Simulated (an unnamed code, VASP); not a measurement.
## MgZn2O4 in VASP and in the unnamed code

INCAR

```
PREC = Accurate ; ENCUT = 600
EDIFF = 1E-6 ; ISMEAR = 0
SIGMA = 0.1 ; LREAL = False
LASPH = True ; NELM = 120
ALGO = Normal ; ISIF = 2
LWAVE = False ; LCHARG = False
GGA = PS ; NBANDS = 38
GGA_COMPAT = False
```

Contents of KPOINTS:

```
Automatic mesh
0
Gamma
  8 4 4
```

File POSCAR:

```
MgZn2O4
1.0
    2.7141499325      0.0562716383      0.0290361654
    1.4452324449      4.6665017535     -0.0211490765
    0.0772240672      1.0461454601      5.0891512558
Mg Zn O
1 2 4
Direct
    0.5000000000      0.5000000000      0.0000000000
    0.7308020297      0.0602634334      0.7245374704
    0.2691979703      0.9397365666      0.2754625296
    0.8502237923      0.7407438591      0.1395837714
    0.3117921898      0.8122726492      0.6987767341
    0.1497762077      0.2592561409      0.8604162286
    0.6882078102      0.1877273508      0.3012232659
```

Input for the unnamed code:

```yaml
crystal:
  lattice:
    - [2.7141499325, 0.0562716383, 0.0290361654]
    - [1.4452324449, 4.6665017535, -0.0211490765]
    - [0.0772240672, 1.0461454601, 5.0891512558]
  atoms:
    - { symbol: Mg, position: [0.5, 0.5, 0.0] }
    - { symbol: Zn, position: [0.7308020297, 0.0602634334, 0.7245374704] }
    - { symbol: Zn, position: [0.2691979703, 0.9397365666, 0.2754625296] }
    - { symbol: O, position: [0.8502237923, 0.7407438591, 0.1395837714] }
    - { symbol: O, position: [0.3117921898, 0.8122726492, 0.6987767341] }
    - { symbol: O, position: [0.1497762077, 0.2592561409, 0.8604162286] }
    - { symbol: O, position: [0.6882078102, 0.1877273508, 0.3012232659] }
basis:
  ecutwfc: 420
kpoints:
  mp_grid: { grid: [8, 4, 4] }
hamiltonian:
  xc: pbesol
scf:
  occupations: { method: gaussian, width: 0.1 }
output:
  forces: true
  stress: true
  eigenvalues: true
```

Alike in both runs: task single point; functional PBEsol; k mesh 8 × 4 × 4; occupations gaussian, width 0.1 eV; no spin polarisation.

|  | VASP | unnamed code |
| --- | --- | --- |
| version | VASP 6.6.1 | unnamed code |
| potentials or method | VASP PAW PBE potentials, release 64 (Mg_sv, Zn, O), cutoff 600 eV | scalar-relativistic, plane waves, PAW |
| valence electrons in the cell | 58 | 58 |

```tsv
	VASP	unnamed code	unnamed code less VASP
gap on the k mesh at the Fermi level (eV)	none	none	-
rms of the force components (eV/Å)	1.911	1.823	-0.0888
```

VASP's potentials were made for PBE, not for PBEsol. Atom by atom the forces differ by 0.106 eV/Å (rms over components). A gap of «none» marks a metal or a gap that the smearing closes. The functional is the same, so the differences come from potentials, cutoffs and numerics.

Noted on VASP's run: the cutoff is short for stress, so the pressure is rough.

A closer look at the VASP input:

There is a fault in the input of the VASP run above. ENCUT = 600 eV leaves little margin over the default cutoff (ENMAX) of the Mg_sv potential. An incomplete basis shows most in the stress, where it acts as a false pressure (Pulay stress), and so also in a relaxed cell. The usual choice for stresses is about 1.3 times the largest ENMAX.

So the calculation was run again with this line in the INCAR, all else as before:

```
ENCUT = 650
```

|  | first run | second run |
| --- | --- | --- |
| pressure (GPa) | 45.27 | 45.09 |
| largest force on an atom (eV/Å) | 5.085 | 5.083 |

Here the values hardly move, which could only be known by checking.

Both runs used VASP 6.6.1, the later one in a build with local bug fixes that don't change this comparison.

The programs were launched with these commands:

- VASP: `mpirun -np 1 vasp_std > vasp.out`
- unnamed code: `dft run input.yaml --threads 1 --pin off --max-ram 2560MiB --backend cpu --events-out ev --progress --plain --runs-dir out`
